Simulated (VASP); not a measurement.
# IrPt3C (Pm-3m) in VASP: further runs, part 2 of 2

VASP 6.6.1. Earlier steps stand in the parts before.

**3. Relaxation of cell and atoms, PBE**

INCAR

```
SYSTEM = IrPt3C
  ALGO = Normal
  EDIFF = 1E-6
  EDIFFG = -0.01
  ENCUT = 600
  GGA = PE
  IBRION = 2
  ISIF = 3
  ISMEAR = 0
  LASPH = .True.
  LCHARG = .False.
  LREAL = .False.
  LWAVE = .False.
  NELM = 100
  NSW = 100
  PREC = Accurate
  SIGMA = 0.1
```

KPOINTS

```
k-points
0
Gamma
  8 8 8
  0 0 0
```

POSCAR

```
IrPt3C
1.0
    4.8119415751      0.0000000000      0.0000000000
    0.0000000000      4.8119415751      0.0000000000
    0.0000000000      0.0000000000      4.8119415751
Ir Pt C
1 3 1
Direct
    0.0000000000      0.0000000000      0.0000000000
    0.5000000000      0.0000000000      0.0000000000
    0.0000000000      0.5000000000      0.0000000000
    0.0000000000      0.0000000000      0.5000000000
    0.5000000000      0.5000000000      0.5000000000
```

Potentials or basis: VASP PAW PBE potentials, release 64 (Ir, Pt, C).

On the command line:

```console
cat potpaw_PBE.64/Ir/POTCAR potpaw_PBE.64/Pt/POTCAR potpaw_PBE.64/C/POTCAR > POTCAR
mpirun -np 1 vasp_std > vasp.out
```

OUTCAR:

```text
SYSTEM = IrPt3C
   EDIFF = 1E-6
   EDIFFG = -0.01
   ENCUT = 600
   GGA = PE
   IBRION = 2
   ISIF = 3
   ISMEAR = 0
   LASPH = .True.
   LREAL = .False.
   NELM = 100
   NSW = 100
   PREC = Accurate

 ion  position               nearest neighbor table
   1  0.000  0.000  0.000-   2 2.41   3 2.41   4 2.41   4 2.41   3 2.41   2 2.41
   2  0.500  0.000  0.000-   1 2.41   1 2.41   4 3.40   4 3.40   3 3.40   3 3.40   3 3.40   4 3.40
                             4 3.40   3 3.40
   3  0.000  0.500  0.000-   1 2.41   1 2.41   4 3.40   4 3.40   2 3.40   2 3.40   4 3.40   4 3.40
                             2 3.40   2 3.40
   4  0.000  0.000  0.500-   1 2.41   1 2.41   3 3.40   2 3.40   2 3.40   3 3.40   3 3.40   3 3.40
                             2 3.40   2 3.40
   5  0.500  0.500  0.500-

  LATTYP: Found a simple cubic cell.
 ALAT       =     4.8119415751

  Lattice vectors:

 A1 = (   4.8119415751,   0.0000000000,   0.0000000000)
 A2 = (   0.0000000000,   4.8119415751,   0.0000000000)
 A3 = (   0.0000000000,   0.0000000000,   4.8119415751)

Analysis of symmetry for initial positions (statically):
=====================================================================
 Subroutine PRICEL returns:
 Original cell was already a primitive cell.

 Routine SETGRP: Setting up the symmetry group for a
 simple cubic supercell.

 Subroutine GETGRP returns: Found 48 space group operations
 (whereof 48 operations were pure point group operations)
 out of a pool of 48 trial point group operations.

The static configuration has the point symmetry O_h .

Analysis of symmetry for dynamics (positions and initial velocities):
=====================================================================
 Subroutine PRICEL returns:
 Original cell was already a primitive cell.

 Routine SETGRP: Setting up the symmetry group for a
 simple cubic supercell.

 Subroutine GETGRP returns: Found 48 space group operations
 (whereof 48 operations were pure point group operations)
 out of a pool of 48 trial point group operations.

The dynamic configuration has the point symmetry O_h .

 Subroutine INISYM returns: Found 48 space group operations
 (whereof 48 operations are pure point group operations),
 and found     1 'primitive' translations

----------------------------------------------------------------------------------------

                                     Primitive cell

  volume of cell :     111.4195

  direct lattice vectors                    reciprocal lattice vectors
     4.811941575  0.000000000  0.000000000     0.207816322  0.000000000  0.000000000
     0.000000000  4.811941575  0.000000000     0.000000000  0.207816322  0.000000000
     0.000000000  0.000000000  4.811941575     0.000000000  0.000000000  0.207816322

  length of vectors
     4.811941575  4.811941575  4.811941575     0.207816322  0.207816322  0.207816322

  position of ions in fractional coordinates (direct lattice)
     0.000000000  0.000000000  0.000000000
     0.500000000  0.000000000  0.000000000
     0.000000000  0.500000000  0.000000000
     0.000000000  0.000000000  0.500000000
     0.500000000  0.500000000  0.500000000

  ion indices of the primitive-cell ions
   primitive index   ion index
[... 35 lines left out ...]
  0.125000  0.000000  0.000000      6.000000
  0.250000  0.000000  0.000000      6.000000
  0.375000  0.000000  0.000000      6.000000
  0.500000  0.000000  0.000000      3.000000
  0.125000  0.125000  0.000000     12.000000
[... 16 lines left out ...]
  0.375000  0.375000  0.125000     24.000000
  0.500000  0.375000  0.125000     24.000000
 [... further k-points ...]
   k-points           NKPTS =     35   k-points in BZ     NKDIM =     35   number of bands    NBANDS=     25
   number of dos      NEDOS =    301   number of ions     NIONS =      5
   total plane-waves  NPLWV =  64000
   dimension x,y,z NGX =    40 NGY =   40 NGZ =   40
   dimension x,y,z NGXF=    80 NGYF=   80 NGZF=   80
   ions per type =               1   3   1
   NGX,Y,Z   is equivalent  to a cutoff of  13.82, 13.82, 13.82 a.u.
   NGXF,Y,Z  is equivalent  to a cutoff of  27.64, 27.64, 27.64 a.u.
 SYSTEM =  IrPt3C
   PREC   = accura    normal or accurate (medium, high low for compatibility)
   ISTART =      0    job   : 0-new  1-cont  2-samecut
   ICHARG =      2    charge: 1-file 2-atom 10-const
   ISPIN  =      1    spin polarized calculation?
   LNONCOLLINEAR =      F non collinear calculations
   LSORBIT =      F    spin-orbit coupling
   LASPH  =      T    aspherical Exc in radial PAW
   ENCUT  =  600.0 eV  44.10 Ry    6.64 a.u.   9.61  9.61  9.61*2*pi/ulx,y,z
   NELM   =    100;   NELMIN=  2; NELMDL= -5     # of ELM steps
   EDIFF  = 0.1E-05   stopping-criterion for ELM
   LREAL  =      F    real-space projection
   EDIFFG = -.1E-01   stopping-criterion for IOM
   NSW    =    100    number of steps for IOM
   IBRION =      2    ionic relax: 0-MD 1-quasi-New 2-CG
   NFREE  =      1    steps in history (QN), initial steepest desc. (CG)
   ISIF   =      3    stress and relaxation
   ISYM   =      2    0-nonsym 1-usesym 2-fastsym
   POTIM  = 0.5000    time-step for ionic-motion
   TEBEG  =    0.0;   TEEND  =   0.0 temperature during run
   PSTRESS=    0.0 pullay stress
   NELECT =      43.0000    total number of electrons
   NUPDOWN=      -1.0000    fix difference up-down
   EMIN   =  10.00;   EMAX   =-10.00  energy-range for DOS
   EFERMI =   0.00;   METHOD = LEGACY
   ISMEAR =     0;   SIGMA  =   0.10  broadening in eV -4-tet -1-fermi 0-gaus
   EFERMI_NEDOS =   21; number of points for ismear=-14 and -15
   IALGO  =     38    algorithm
   IMIX   =      4    mixing-type and parameters
     AMIX     =   0.40;   BMIX     =  1.00
     AMIX_MAG =   1.60;   BMIX_MAG =  1.00
  volume/ion in A,a.u.               =      22.28       150.38
  Fermi-wavevector in a.u.,A,eV,Ry     =   1.191911  2.252386 19.329154  1.420653
  Thomas-Fermi vector in A             =   2.327962
   LORBIT       =      0    0 simple, 1 ext, 2 COOP (PROOUT), +10 PAW based schemes
   GGA     = PE    functional components
   LHFCALC =     F    Hartree Fock is set to
   AEXX    =    0.0000 exact exchange contribution
   IVDW    =     0    specifies the selected vdW correction
   LEPSILON=     F    determine dielectric tensor
   LRPA    =     F    only Hartree local field effects (RPA)
 conjugate gradient relaxation of ions
 non-spin polarized calculation
 Gauss-broadening in eV      SIGMA  =   0.10
  energy-cutoff  :      600.00
  volume of cell :      111.42
 maximum number of plane-waves:      3767
 NGX is ok and might be reduce to    40
   NGX = 19   NGY = 19   NGZ = 19

 number of electron      43.0000006 magnetization

 Free energy of the ion-electron system (eV)
  ---------------------------------------------------
  ext. energy  EPLUGINS =         0.00000000
  ---------------------------------------------------
  free energy    TOTEN  =       -22.96536607 eV

  energy without entropy =      -22.91069903  energy(sigma->0) =      -22.93803255

 E-fermi :   3.9436     XC(G=0): -10.3409

 val. band max:        3.9435103706   @ k =   0.2500   0.2500   0.1250
 cond. band min:       3.9472262457   @ k =   0.3750   0.2500   0.0000
 fundamental gap:      0.0037158751
 Fermi energy:         3.9435505923

 k-point     1 :       0.0000    0.0000    0.0000
  band No.  band energies     occupation
      1      -5.0664      2.00000
      2      -3.6015      2.00000
      3      -2.9333      2.00000
      4      -2.9333      2.00000
      5      -1.8904      2.00000
      6      -1.8904      2.00000
[... 661 lines left out ...]
     24       3.9657      0.75445
     25       4.4368      0.00000

 [... further k-points ...]

------------------------ aborting loop because EDIFF is reached ----------------------------------------

  FORCE on cell =-STRESS in cart. coord.  units (eV):
  Direction    XX          YY          ZZ          XY          YZ          ZX
  --------------------------------------------------------------------------------------
  -------------------------------------------------------------------------------------
  Total        0.0024167      0.0024167      0.0024167     -0.0000000     -0.0000000      0.0000000
  in kB        0.0347508      0.0347508      0.0347508     -0.0000000     -0.0000000      0.0000000
  external PRESSURE =       0.0347508 kB  Pullay stress =       0.0000000 kB

 VOLUME and BASIS-vectors are now :
 -----------------------------------------------------------------------------
  energy-cutoff  :      600.00
  volume of cell :      111.42
      direct lattice vectors                 reciprocal lattice vectors
     4.811941575  0.000000000  0.000000000     0.207816322  0.000000000  0.000000000
     0.000000000  4.811941575  0.000000000     0.000000000  0.207816322  0.000000000
     0.000000000  0.000000000  4.811941575     0.000000000  0.000000000  0.207816322

 POSITION                                       TOTAL-FORCE (eV/Angst)
 -----------------------------------------------------------------------------------
      0.00000      0.00000      0.00000         0.000000      0.000000      0.000000
      2.40597      0.00000      0.00000         0.000000      0.000000      0.000000
      0.00000      2.40597      0.00000         0.000000      0.000000      0.000000
      0.00000      0.00000      2.40597         0.000000      0.000000      0.000000
      2.40597      2.40597      2.40597         0.000000      0.000000      0.000000
 -----------------------------------------------------------------------------------
    total drift:                                0.000000      0.000000     -0.000000

  FREE ENERGIE OF THE ION-ELECTRON SYSTEM (eV)
  ---------------------------------------------------
  free  energy   TOTEN  =       -22.9653660743 eV

  energy  without entropy=      -22.9106990342  energy(sigma->0) =      -22.93803255

 reached required accuracy - stopping structural energy minimisation
```

OSZICAR:

```text
N       E                     dE             d eps       ncg     rms          rms(c)
DAV:   1     0.318604261322E+03    0.31860E+03   -0.21435E+04  1750   0.173E+03
DAV:   2     0.141342086388E+01   -0.31719E+03   -0.30854E+03  1896   0.357E+02
DAV:   3    -0.228414016498E+02   -0.24255E+02   -0.23288E+02  2492   0.828E+01
DAV:   4    -0.248465719753E+02   -0.20052E+01   -0.18992E+01  2422   0.221E+01
DAV:   5    -0.250047017618E+02   -0.15813E+00   -0.14154E+00  2629   0.519E+00    0.201E+01
DAV:   6    -0.277040365179E+02   -0.26993E+01   -0.76204E+01  3063   0.383E+01    0.224E+01
DAV:   7    -0.235487152526E+02    0.41553E+01   -0.12843E+01  2940   0.263E+01    0.103E+01
DAV:   8    -0.237624832590E+02   -0.21377E+00   -0.13362E+01  2694   0.132E+01    0.855E+00
DAV:   9    -0.229556434910E+02    0.80684E+00   -0.39477E+00  2969   0.995E+00    0.244E+00
DAV:  10    -0.229631074613E+02   -0.74640E-02   -0.69221E-01  2893   0.299E+00    0.164E+00
DAV:  11    -0.229710361612E+02   -0.79287E-02   -0.30829E-01  2880   0.142E+00    0.144E+00
DAV:  12    -0.229625106681E+02    0.85255E-02   -0.15226E-01  2803   0.796E-01    0.201E-01
DAV:  13    -0.229650698496E+02   -0.25592E-02   -0.25884E-02  2226   0.327E-01    0.182E-01
DAV:  14    -0.229653512197E+02   -0.28137E-03   -0.70779E-03  2693   0.117E-01    0.446E-02
DAV:  15    -0.229653630918E+02   -0.11872E-04   -0.50283E-04  2785   0.476E-02    0.161E-02
DAV:  16    -0.229653668202E+02   -0.37284E-05   -0.56087E-05  1890   0.131E-02    0.100E-02
DAV:  17    -0.229653662144E+02    0.60577E-06   -0.14964E-05  2379   0.794E-03    0.484E-03
DAV:  18    -0.229653660743E+02    0.14011E-06   -0.12014E-06  1017   0.383E-03
   1 F= -.22965366E+02 E0= -.22938033E+02  d E =-.229654E+02
```

Run time: 62 s. Hardware: 1 thread of Intel Xeon 6975P-C (Granite Rapids), shared host; peak memory 0.32 GiB.

What came out:

| Item | Value |
| --- | --- |
| Free energy | -22.9654 eV |
| Pressure after relaxing | 0.0 GPa |

Final structure:
```yaml
crystal:
  lattice:
    - [4.81194, 0.00000, 0.00000]
    - [0.00000, 4.81194, 0.00000]
    - [0.00000, 0.00000, 4.81194]
  atoms:
    - { symbol: Ir, position: [0.00000, 0.00000, 0.00000] }
    - { symbol: Pt, position: [0.50000, 0.00000, 0.00000] }
    - { symbol: Pt, position: [0.00000, 0.50000, 0.00000] }
    - { symbol: Pt, position: [0.00000, 0.00000, 0.50000] }
    - { symbol: C, position: [0.50000, 0.50000, 0.50000] }
```

Levels at points of the mesh, in eV from the Fermi level:
```tsv
k point	band 18	band 19	band 20	band 21	band 22	band 23	band 24	band 25
(0.00, 0.00, 0.00)	-0.56	-0.56	-0.56	0.66	0.66	0.78	0.78	0.78
(0.50, 0.00, 0.00)	-1.26	-1.23	0.08	0.08	0.47	0.47	0.50	1.25
(0.50, 0.50, 0.00)	-1.36	-1.18	-0.69	-0.67	-0.67	0.10	0.10	0.78
(0.50, 0.50, 0.50)	-1.21	-1.21	-1.00	-1.00	-1.00	-0.55	-0.55	-0.55
```

Caveat: the relaxation stopped at its first step, so nothing moved; the highest band isn't always empty, so the run may have too few bands; spin-orbit coupling is left out, which moves the levels of the heavy elements.

A second look at the settings:

The output of one of the VASP runs behind these results (IrPt3C, PBE, 8×8×8 mesh) holds a warning:

```
Your highest band is occupied at some k-points! Unless you are
performing a calculation for an insulator or semiconductor, without
unoccupied bands, you have included TOO FEW BANDS!! Please increase
the parameter NBANDS in file INCAR to ensure that the highest band
is unoccupied at all k-points. It is always recommended to include
a few unoccupied bands to accelerate the convergence of
molecular-dynamics runs (even for insulators or semiconductors),
since the presence of unoccupied bands improves wavefunction
prediction and helps to suppress 'band-crossings'.
```

With 25 bands the highest one wasn't always empty. A run without an empty band can't tell whether further states should be occupied, and if they should, its results are off.

The run was repeated with this line in the INCAR, and nothing else changed:

```
NBANDS = 35
```

The warning no longer appears.

|  | first run | second run |
| --- | --- | --- |
| energy per atom, σ → 0 (eV) | -4.5876 | -4.5876 |
| relaxed volume per atom (Å³) | 22.28 | 22.28 |
| relaxed length of the first cell vector (Å) | 4.812 | 4.812 |

Here the values hardly move, which could only be known by checking.

Both runs used VASP 6.6.1, the later one in a build with local bug fixes. The second took 87 s on one core of an Intel Xeon 6975P-C, on a shared host.
